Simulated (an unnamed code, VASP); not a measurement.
# Ca15PbS16: VASP beside the unnamed code

One calculation is typed for both programs; each brings its own data sets. How far apart do they land? The cell is taken from a series of runs on this material, whose earlier steps may have relaxed, scaled, displaced or heated it; both programs get it as it stands.

Main program and level: unnamed code; plane waves, with VASP 6.6.1 beside it; LDA.

**1. Starting point**

The cell holds 32 atoms: 1 Pb, 15 Ca and 16 S. Cell: a = 9.848 Å, b = 9.848 Å, c = 9.848 Å, α = 109.5°, β = 109.5°, γ = 109.5°. It derives from CaS. Nearest the centre at fractional (0.000, 0.000, 0.000): Pb1 at 0.00 Å, S18 at 2.91 Å, S32 at 2.91 Å, S22 at 2.91 Å, S20 at 2.91 Å, S29 at 2.91 Å, S21 at 2.91 Å, Ca5 at 4.03 Å.

**2. VASP: G0W0 gap, LDA**

Quasiparticle shifts depend on high empty states and on the cores, so they are the hardest test of two PAW sets.

Lines of VASP's logs that name or quote its potential files are left out.

The run reads the wave functions of an earlier VASP run, which isn't shown here.

INCAR reads:

```
SYSTEM = Ca15PbS16
PREC = Accurate
ENCUT = 300
ISMEAR = 0
SIGMA = 0.01
LREAL = Auto
GGA = CA
NBANDS = 476
ALGO = EVGW0
NELMGW = 1
ENCUTGW = 50
NOMEGA = 64
PRECFOCK = Fast
NBANDSGW = 139
LWAVE = .FALSE.
LCHARG = .FALSE.
```

POSCAR reads:

```
Ca15PbS16
1.0
   -5.6860000000      5.6860000000      5.6860000000
    5.6860000000     -5.6860000000      5.6860000000
    5.6860000000      5.6860000000     -5.6860000000
Pb Ca S
1 15 16
Direct
    0.0000000000      0.0000000000      0.0000000000
    0.2506731477      0.2506731477      0.5013462954
    0.5000000000      0.5000000000      0.0000000000
    0.7493268523      0.7493268523      0.4986537046
    0.2506731477      0.5013462954      0.2506731477
    0.4986537046      0.7493268523      0.7493268523
    0.7493268523      0.0000000000      0.2506731477
    0.0000000000      0.2506731477      0.7493268523
    0.5000000000      0.0000000000      0.5000000000
    0.7493268523      0.2506731477      0.0000000000
    0.0000000000      0.5000000000      0.5000000000
    0.2506731477      0.7493268523      0.0000000000
    0.7493268523      0.4986537046      0.7493268523
    0.0000000000      0.7493268523      0.2506731477
    0.2506731477      0.0000000000      0.7493268523
    0.5013462954      0.2506731477      0.2506731477
    0.5000000000      0.5000000000      0.5000000000
    0.7438261585      0.7438261585      0.0000000000
    0.0000000000      0.0000000000      0.5000000000
    0.2561738415      0.2561738415      0.0000000000
    0.7438261585      0.0000000000      0.7438261585
    0.0000000000      0.2561738415      0.2561738415
    0.2500000000      0.5000000000      0.7500000000
    0.5000000000      0.7500000000      0.2500000000
    0.0000000000      0.5000000000      0.0000000000
    0.2500000000      0.7500000000      0.5000000000
    0.5000000000      0.0000000000      0.0000000000
    0.7500000000      0.2500000000      0.5000000000
    0.2561738415      0.0000000000      0.2561738415
    0.5000000000      0.2500000000      0.7500000000
    0.7500000000      0.5000000000      0.2500000000
    0.0000000000      0.7438261585      0.7438261585
```

KPOINTS reads:

```
Automatic mesh
0
Gamma
2 2 2
0 0 0
```

The projector-augmented-wave data sets are Pb_d_GW, Ca_sv_GW and S_GW (LDA family, release 64).

On the command line:

```
export OMP_NUM_THREADS=3
mpirun -np 1 vasp_std
```

Numbers of over 12 decimals in the logs are rounded to 6 here.

What it wrote:

```text
[banner, memory and clock lines left out]
running    1 mpi-ranks, on    1 nodes
[...]
Offloading initialized ...    1 GPUs detected
[...]
|                                                                             |
|           W    W    AA    RRRRR   N    N  II  N    N   GGGG   !!!           |
|           W    W   A  A   R    R  NN   N  II  NN   N  G    G  !!!           |
|           W    W  A    A  R    R  N N  N  II  N N  N  G       !!!           |
|           W WW W  AAAAAA  RRRRR   N  N N  II  N  N N  G  GGG   !            |
|           WW  WW  A    A  R   R   N   NN  II  N   NN  G    G                |
|           W    W  A    A  R    R  N    N  II  N    N   GGGG   !!!           |
|                                                                             |
|     The default for ENCUTGWSOFT is different in this version of VASP.       |
|     please manually set ENCUTGWSOFT =50 in the INCAR file.                  |
|                                                                             |

[...]
178.412    0.000  203.607    0.000  237.553    0.000  285.696    0.000
 responsefunction array rank=     603
 LDA part: xc-table for (Slater(with rela. corr.)+CA(PZ))
 , standard interpolation

 allocating  64 responsefunctions rank=   603
 shmem allocating  64 responsefunctions rank=   603
 response function shared by NCSHMEM nodes    1
 Doing            64  frequencies on each core in blocks of            64
NQ=   1    0.0000    0.0000    0.0000,
|.........|.........|.........|.........|.........|.........|.........|.........
 performed       1120000 updates of chi_q(r,r)
[... 6 lines left out ...]
|.........|.........|.........|.........|.........|.........|.........|.........
 performed       3757000 updates of chi_q(r,r)
 total number of BLAS operations      10560.14 Gflops
 resolving degeneracies of screened two electron integrals

 calculate QP shifts <psi_nk| G(iteration)W_0 |psi_nk>: iteration 1
 entering main loop
[key lines of the parts left out:]
E-fermi :   5.0498
```

Parts of OUTCAR (step 2):

```text
 QP shifts <psi_nk| G(iteration)W_0 |psi_nk>: iteration 1
 for sc-GW calculations column KS-energies equals QP-energies in previous step
 and V_xc(KS)=  KS-energies - (<T + V_ion + V_H > + <T+V_H+V_ion>^1  + <V_x>^1)
 k-point   1 :       0.0000    0.0000    0.0000
  band No.  KS-energies  QP-energies   sigma(KS)   V_xc(KS)     V^pw_x(r,r')   Z            occupation Imag(sigma)
    ...
    128       3.5065       3.3197     -12.8123     -12.5795     -14.6224       0.8024       2.0000       0.3995
    129       3.8455       3.5708     -13.6006     -13.2544     -15.9858       0.7935       2.0000       0.4459
    130       3.8455       3.5708     -13.6006     -13.2544     -15.9858       0.7935       2.0000       0.4459
    131       3.8455       3.5708     -13.6006     -13.2544     -15.9858       0.7935       2.0000       0.4459
    132       6.1210       7.9273      -8.2971     -10.4948      -5.3243       0.8219       0.0000      -0.4114
    133       6.1210       7.9273      -8.2971     -10.4948      -5.3243       0.8219       0.0000      -0.4114
    134       6.1210       7.9273      -8.2971     -10.4948      -5.3243       0.8219       0.0000      -0.4114
    135       7.9381      10.3843      -9.3576     -12.3667      -5.9021       0.8129       0.0000      -0.5316
    ...

[... 3 further parts left out ...]
[key lines of the parts left out:]
E-fermi :   5.0498
```

**3. The unnamed code: G0W0 gap, LDA**

The unnamed code runs on its PAW soft_1 files.

The same cell, functional (in two slightly different forms) and mesh now go to the unnamed code, which takes its cutoff from its data sets.

input.yaml reads:

```yaml
crystal:
  lattice:
    - [-5.686, 5.686, 5.686]
    - [5.686, -5.686, 5.686]
    - [5.686, 5.686, -5.686]
  atoms:
    - { symbol: Pb, position: [0.0, 0.0, 0.0] }
    - { symbol: Ca, position: [0.2506731477, 0.2506731477, 0.5013462954] }
    - { symbol: Ca, position: [0.5, 0.5, 0.0] }
    - { symbol: Ca, position: [0.7493268523, 0.7493268523, 0.4986537046] }
    - { symbol: Ca, position: [0.2506731477, 0.5013462954, 0.2506731477] }
    - { symbol: Ca, position: [0.4986537046, 0.7493268523, 0.7493268523] }
    - { symbol: Ca, position: [0.7493268523, 0.0, 0.2506731477] }
    - { symbol: Ca, position: [0.0, 0.2506731477, 0.7493268523] }
    - { symbol: Ca, position: [0.5, 0.0, 0.5] }
    - { symbol: Ca, position: [0.7493268523, 0.2506731477, 0.0] }
    - { symbol: Ca, position: [0.0, 0.5, 0.5] }
    - { symbol: Ca, position: [0.2506731477, 0.7493268523, 0.0] }
    - { symbol: Ca, position: [0.7493268523, 0.4986537046, 0.7493268523] }
    - { symbol: Ca, position: [0.0, 0.7493268523, 0.2506731477] }
    - { symbol: Ca, position: [0.2506731477, 0.0, 0.7493268523] }
    - { symbol: Ca, position: [0.5013462954, 0.2506731477, 0.2506731477] }
    - { symbol: S, position: [0.5, 0.5, 0.5] }
    - { symbol: S, position: [0.7438261585, 0.7438261585, 0.0] }
    - { symbol: S, position: [0.0, 0.0, 0.5] }
    - { symbol: S, position: [0.2561738415, 0.2561738415, 0.0] }
    - { symbol: S, position: [0.7438261585, 0.0, 0.7438261585] }
    - { symbol: S, position: [0.0, 0.2561738415, 0.2561738415] }
    - { symbol: S, position: [0.25, 0.5, 0.75] }
    - { symbol: S, position: [0.5, 0.75, 0.25] }
    - { symbol: S, position: [0.0, 0.5, 0.0] }
    - { symbol: S, position: [0.25, 0.75, 0.5] }
    - { symbol: S, position: [0.5, 0.0, 0.0] }
    - { symbol: S, position: [0.75, 0.25, 0.5] }
    - { symbol: S, position: [0.2561738415, 0.0, 0.2561738415] }
    - { symbol: S, position: [0.5, 0.25, 0.75] }
    - { symbol: S, position: [0.75, 0.5, 0.25] }
    - { symbol: S, position: [0.0, 0.7438261585, 0.7438261585] }
kpoints:
  mp_grid: { grid: [2, 2, 2] }
hamiltonian:
  xc: lda
  pseudopotentials: { kind: paw, paw: { folder: soft_1 }, xc_functional: pbe }
scf:
  occupations: { method: fixed }
gw:
  n_empty_bands: 345
  ecut_chi: 50
  qp_bands: [v5, c5]
  qp_kpoints: band_edges
  screening: { model: contour_deformation }
```

On the command line:

```
dft run input.yaml --threads 4 --pin off --max-ram 17510MiB --backend cpu --events-out ev --progress --plain --runs-dir out
```

What it wrote:

```text
Engine: dft, aarch64-unknown-linux-gnu
Pseudopotentials: kind: paw
Pseudopotential: Pb, paw, valence charge 14, recommended cutoff 420 eV (normal), soft_1/Pb.paw
Pseudopotential: Ca, paw, valence charge 10, recommended cutoff 420 eV (normal), soft_1/Ca.paw
Pseudopotential: S, paw, valence charge 6, recommended cutoff 420 eV (normal), soft_1/S.paw
[... 13 lines left out ...]
PAW frozen core: Pb, regenerated for the run's functional, and the local potential with it (the file was generated under x = pbe(κ = 0.804, μ = 0.219515), c = pbe(β = 0.066725))
PAW frozen core: Ca, regenerated for the run's functional, and the local potential with it (the file was generated under x = pbe(κ = 0.804, μ = 0.219515), c = pbe(β = 0.066725))
PAW frozen core: S, regenerated for the run's functional, and the local potential with it (the file was generated under x = pbe(κ = 0.804, μ = 0.219515), c = pbe(β = 0.066725))
PAW one-centre angular grid: Pb, 590 points (default); XC on 64 Gauss nodes
PAW one-centre angular grid: Ca, 110 points (default); XC on 64 Gauss nodes
PAW one-centre angular grid: S, 110 points (default); XC on 64 Gauss nodes
Initial density: superposition of atomic densities (chi_scale 0.1, normalization cell, long waves kept (reshape's long-wave potential 0.14 eV rms))
Initial wavefunctions: pseudopotential atomic-orbital guess
Functional: x = slater, c = lda
SCF iter   1: F=—  HF=-52187.690425 eV  |F-HF|=—  |Δ(HF+E_count)|=         —  Δρ=4.22e-2  dr2=4.24e1  ethr=3.10e-3  ⟨swp⟩=6.3  Hψ=1723  notcnv=0  defer=85
preconditioner: auto → Resta (q_TF=auto, 2.294 Å⁻¹)  ε∞=5.0  [insulator: Δε(μ)=0.061 eV  Ē_g=8.140 eV  n_scr=140 (ndim 8)  ℏωp=16.2 eV  f_vac=0.000  ε∞_Penn≈5.0]
SCF iter   2: F=—  HF=-52177.135315 eV  |F-HF|=—  |Δ(HF+E_count)|=    1.06e1  Δρ=1.73e-2  dr2=7.21e0  ethr=3.10e-3  ⟨swp⟩=3.7  Hψ=1070  notcnv=0  defer=84
SCF iter   3: F=—  HF=-52174.862452 eV  |F-HF|=—  |Δ(HF+E_count)|=    2.27e0  Δρ=6.60e-3  dr2=6.72e-1  ethr=2.77e-3  ⟨swp⟩=2.7  Hψ=731  notcnv=0  defer=86
SCF iter   4: F=—  HF=-52174.651758 eV  |F-HF|=—  |Δ(HF+E_count)|=   2.11e-1  Δρ=1.70e-3  dr2=3.22e-2  ethr=2.59e-4  ⟨swp⟩=3.3  Hψ=788  notcnv=0  defer=89
SCF iter   5: F=—  HF=-52174.648487 eV  |F-HF|=—  |Δ(HF+E_count)|=   3.27e-3  Δρ=4.58e-4  dr2=2.43e-3  ethr=1.24e-5  ⟨swp⟩=3.3  Hψ=633  notcnv=0  defer=89
SCF iter   6: F=—  HF=-52174.648462 eV  |F-HF|=—  |Δ(HF+E_count)|=   2.56e-5  Δρ=1.55e-4  dr2=1.88e-4  ethr=9.33e-7  ⟨swp⟩=2.3  Hψ=622  notcnv=0  defer=89
SCF iter   7: F=—  HF=-52174.648424 eV  |F-HF|=—  |Δ(HF+E_count)|=   3.79e-5  Δρ=3.24e-5  dr2=1.06e-5  ethr=7.23e-8  ⟨swp⟩=2.0  Hψ=616  notcnv=0  defer=88
SCF iter   8: F=—  HF=-52174.648424 eV  |F-HF|=—  |Δ(HF+E_count)|=   1.10e-8  Δρ=7.32e-6  dr2=5.90e-7  ethr=4.06e-9  ⟨swp⟩=2.0  Hψ=696  notcnv=0  defer=88
SCF iter   9: F=-52174.648424 eV  HF=-52174.648424 eV  |F-HF|=5.95e-8  |Δ(HF+E_count)|=   2.46e-8  Δρ=2.49e-6  dr2=8.23e-8  ethr=3.85e-11  ⟨swp⟩=27.3  Hψ=4226  notcnv=0
SCF 1 converged in 9 iterations: F = -52174.648424 eV  dr2 = 8.23e-8
  greatest PAW one-centre occupation: 0.996 electrons in one spin orbital (limit 2), on the Ca atom at site 2 (counted from 0), in its partial waves of l = 0
NSCF: frozen V_eff on 3 k-points
G₀W₀ screening: q 1/3
[... further progress lines ...]
NSCF: frozen V_eff on 1 k-points
SCF converged after 9 iterations
Free energy (F): -52174.648424 eV
Harris-Foulkes:  -52174.648424 eV  (|F-HF|=5.95e-8)
Internal energy: -52174.648424 eV  (E = F + TS)
E sigma→0 (E₀):  -52174.648424 eV
Fermi energy:    6.057095 eV
--- Per-component energies (eV) ---
  E_band       = -2074.068167
  E_kinetic    = 5812.267915
  E_local      = -13658.603755  (includes V_loc(G=0)·N_el)
  E_nonlocal   = 2273.597040
  E_hartree    = 4445.174370
  E_xc         = -3528.628109
  E_vxc        = -3860.452605  (∫ρ·V_xc dr)
  E_paw        = -31660.792263  (= ΣΔE_a)
  E_vpaw       = -1531.232273  (= ΣTr[D̂ρ^β])
  E_aug_tail   = -0.000043  (compensation charges beyond the density's cutoff)
  E_ewald      = -15864.284608
  E_core_change = 6.621030  (= ΣΔE_core)
  E_smearing   = -0.000000  (= −TS)
  E_closure    = -0.000000  (closes the sum)
  Σ components = -52174.648424   (vs F -52174.648424, Δ=0.00e0)
--- Band table (eV) ---
  k-point 0: bands = [... 126 lower, 5.5810, 5.9443, 5.9443, 5.9443, 8.2184, 8.2184, 8.2184, 10.0345, ... 28 higher]
  k-point 1: bands = [... 126 lower, 5.4168, 5.5296, 5.5615, 6.0571, 9.0985, 9.1446, 9.2321, 9.2807, ... 28 higher]
  k-point 2: bands = [... 126 lower, 5.4611, 5.4611, 5.4611, 5.9218, 8.8555, 8.8555, 8.8876, 9.0790, ... 28 higher]
--- G₀W₀: contour deformation, 6 samples at zero and on the imaginary axis and 2 off it, 8 q-points, 345 empty bands' worth ---
  eigenvalues of the whole cell's RPA ε∞ on this k-mesh (on a slab, of 1 + 4πα/V) = 5.4080, 5.4080, 5.4080; static W/v taken at q = 0 is 0.184913
  bands read: the sum over 475 bands ends inside a degenerate multiplet in 1 slot, whose members it reads at an even weight; the widest, k=2: bands 475 to 477 (counted from 1) at 1/3 each
  gw.qp_kpoints: band_edges: 3 of 3 stored k-points solved, in 1 pass; an edge of the gap read off the rows below is read off those points alone
    ik  band        ε_KS         Σx   Σc(E_QP)       V_xc       Z   E_QP_lin       E_QP  E_QP is
     0   126      5.1413   -17.7914     2.8723   -14.6820  0.7616     4.9032     4.9041  root
     0   127      5.5810   -16.8917     1.9425   -15.1524  0.7722     5.7837     5.7842  root
     0   128      5.9443   -18.0337     2.6161   -15.3137  0.7695     5.8402     5.8404  root
     0   129      5.9443   -18.0337     2.6161   -15.3137  0.7695     5.8402     5.8404  root
     0   130      5.9443   -18.0337     2.6161   -15.3137  0.7695     5.8402     5.8404  root
     0   131      8.2184    -5.8004    -3.6523   -10.9704  0.8046     9.7685     9.7361  root
     0   132      8.2184    -5.8004    -3.6523   -10.9704  0.8046     9.7685     9.7361  root
     0   133      8.2184    -5.8004    -3.6523   -10.9704  0.8046     9.7685     9.7361  root
     0   134     10.0345    -6.6624    -4.4375   -13.1136  0.7867    12.1357    12.0481  root
     0   135     10.0345    -6.6624    -4.4375   -13.1136  0.7867    12.1357    12.0481  root
     1   126      5.3715   -17.5348     2.6587   -14.8091  0.7634     5.3043     5.3044  root
     1   127      5.4168   -17.4050     2.6268   -14.6409  0.7661     5.2792     5.2795  root
     1   128      5.5296   -17.7278     2.6013   -15.0646  0.7647     5.4676     5.4677  root
     1   129      5.5615   -17.5257     2.6125   -14.7742  0.7680     5.4222     5.4224  root
     1   130      6.0571   -17.1583     1.9171   -15.4521  0.7763     6.2674     6.2679  root
     1   131      9.0985    -6.5026    -3.8426   -11.9879  0.7957    10.7855    10.7412  root
     1   132      9.1446    -6.5082    -3.8556   -12.0180  0.7957    10.8440    10.7988  root
     1   133      9.2321    -6.4347    -3.9066   -12.0050  0.7955    10.9424    10.8958  root
     1   134      9.2807    -6.5865    -3.8801   -12.1265  0.7949    10.9870    10.9406  root
     1   135      9.3529    -7.0212    -3.7232   -12.3141  0.7950    10.9625    10.9226  root
     2   126      5.4569   -17.6512     2.7031   -14.7772  0.7661     5.2856     5.2860  root
     2   127      5.4611   -17.7115     2.7028   -14.8341  0.7665     5.2860     5.2865  root
     2   128      5.4611   -17.7115     2.7028   -14.8341  0.7665     5.2860     5.2865  root
     2   129      5.4611   -17.7115     2.7028   -14.8341  0.7665     5.2860     5.2865  root
     2   130      5.9218   -17.3180     1.9713   -15.6023  0.7731     6.1765     6.1773  root
     2   131      8.8555    -5.9438    -3.9121   -11.5411  0.8000    10.5860    10.5405  root
     2   132      8.8555    -5.9438    -3.9121   -11.5411  0.8000    10.5860    10.5405  root
     2   133      8.8876    -5.9142    -3.9416   -11.5441  0.7996    10.6222    10.5759  root
     2   134      9.0790    -6.0609    -3.9521   -11.6899  0.7979    10.8025    10.7559  root
     2   135      9.0790    -6.0609    -3.9521   -11.6899  0.7979    10.8025    10.7559  root
```

Wall time 3.6 min (4 threads of Arm Neoverse V1, shared host); peak memory 3.8 GiB.

The column dr2 measures how far the density is from self-consistency, as an energy; F and HF (Harris–Foulkes) agree once it is small.

**4. Differences**

Known differences besides the potentials themselves: the two LDA forms differ slightly; fixed occupations in the unnamed code, narrow Gaussian smearing in VASP; the data sets hold 260 valence electrons in the unnamed code (on its PAW soft_1 files) and 262 in VASP; the cutoff is 420 eV in the unnamed code and 300 eV in VASP (PREC = Accurate, projectors in real space); VASP's log shows a relativistic correction to its local exchange, the unnamed code's none; the unnamed code integrates over frequency by contour deformation, VASP on a grid of NOMEGA points; the unnamed code's G0W0 levels solve the quasiparticle equation, VASP's are linearised. Total energies have different zeros and are not compared.

The two programs side by side:

```tsv
quantity	unnamed code	VASP	difference
G0W0 gap on the mesh (eV)	3.47	4.10	-0.63
Kohn-Sham gap under it (eV)	2.16	2.14	+0.02
```

VASP's log warns that its frequency grid doesn't suit quasiparticle energies on this mesh.

**5. Summary of results**

```
difference in G0W0 gap on the mesh (G0W0 gap, LDA) : -0.63 eV
```

**Reading.** The difference in G0W0 gap on the mesh is -0.63 eV (G0W0 gap, LDA). The data sets hold unlike numbers of valence electrons (260 in the unnamed code and 262 in VASP), so part of the differences may come from the potentials. What causes the difference of the G0W0 gap, LDA pair stays open here. How closely two codes agree says nothing of how well the functional describes the real material.

**Correction: the frequency grid was too coarse**

One thing was left open. The log of VASP's run of step 2 says:

```text
|     Automatic setting of frequency mesh for GW failed. Frequency mesh       |
|     properly not suitable for determining QP energies. Consider             |
|     increasing number of kpoints.                                           |
```

NOMEGA = 64 has to cover frequencies up to 286 eV, and near 10 eV its points are 1.41 eV apart. Its first step, 1.47 eV, is too large beside a starting gap of 2.14 eV. The warning suggests more k points, but the grid itself can be refined on the same mesh. Unless CSHIFT is set, fewer frequencies also mean a wider broadening of the response, and a wide broadening shifts the quasiparticle levels.

The rerun takes more frequencies, sets the end of the grid's dense part (OMEGAMAX), and fixes CSHIFT so that grid and broadening can be tested one at a time. After a fresh ground state and empty bands, the GW step runs with these changes:

```diff
-NOMEGA = 64
+NOMEGA = 384
+MAXMEM = 1400
+OMEGAMAX = 30
+CSHIFT = 0.2
```

MAXMEM only caps each rank's memory. Started by `mpirun -np 28 vasp_std`, it gives these band edges in OUTCAR:

```text
 k-point   2 :       0.5000    0.0000    0.0000
  band No.  KS-energies  QP-energies   sigma(KS)   V_xc(KS)     V^pw_x(r,r')   Z            occupation Imag(sigma)
    ...
    131       3.9785       3.9779     -12.8474     -12.8466     -14.8282       0.7744       2.0000       0.0336
    ...
 k-point   1 :       0.0000    0.0000    0.0000
  band No.  KS-energies  QP-energies   sigma(KS)   V_xc(KS)     V^pw_x(r,r')   Z            occupation Imag(sigma)
    ...
    132       6.1210       7.6647      -8.5683     -10.4949      -5.3243       0.8013       0.0000      -0.0381
```

The series that tests it:

| run | NOMEGA | OMEGAMAX (eV) | CSHIFT (eV) | spacing near 10 eV (eV) | grid warning | gap (eV) |
| --- | --- | --- | --- | --- | --- | --- |
| first run | 64 | default | default | 1.41 | yes | 4.096 |
| the same again | 64 | default | default | 1.41 | yes | 4.096 |
| test | 192 | 30 | 0.4 | 0.30 | no | 3.699 |
| test | 192 | 30 | 0.2 | 0.30 | no | 3.682 |
| rerun | 384 | 30 | 0.2 | 0.15 | no | 3.687 |

Doubling the grid from 192 to 384 points moves the gap by 5 meV, and the warning is gone. Halving the broadening from 0.4 to 0.2 eV moves it by 17 meV. The rerun is thus converged in the frequency integration to about 0.02 eV. The first run was on 1 × NVIDIA H100 80GB HBM3 (shared with other runs) with 1 MPI rank × 3 threads of AMD EPYC 7R13 (Zen 3), shared host. The new runs used another build of VASP 6.6.1, on 28 MPI ranks of AMD EPYC (Zen 4) in a virtual machine, shared host.

The quasiparticle gap on this mesh is 3.69 eV, not 4.10 eV: the first grid put it 0.41 eV (11 %) too high. The GW correction to the starting gap is +1.54 eV in place of +1.95 eV. The smallest direct gap goes from 4.36 to 3.92 eV. Anything else that rests on VASP's first quasiparticle levels still carries the first grid's error. The reruns keep the bands, response cutoff and k mesh of the first, so they say nothing about convergence in those.

Beside the unnamed code, whose run is unchanged:

| quantity (eV) | unnamed code | VASP, first | VASP, rerun | difference, first | difference, rerun |
| --- | --- | --- | --- | --- | --- |
| G0W0 gap | 3.47 | 4.10 | 3.69 | -0.63 | -0.22 |

The two programs' G0W0 gaps were 0.63 eV apart, and now are 0.22 eV apart. Most of the first difference came from VASP's frequency grid.

[Lines on the potential files, build, host, timing and source positions are cut from VASP's logs without a mark.]

[Logs are printed without paths, hosts, clocks, repeated set-up lines and the standing remarks that a program may print on its own settings, such as how far it seeks lower states.]

[Hosts, paths, dates, database ids (printed as entryN), source tags and the programs' standing remarks are cut or masked in the printed files.]

[VASP runs that did not converge can be left out without a line of their own.]
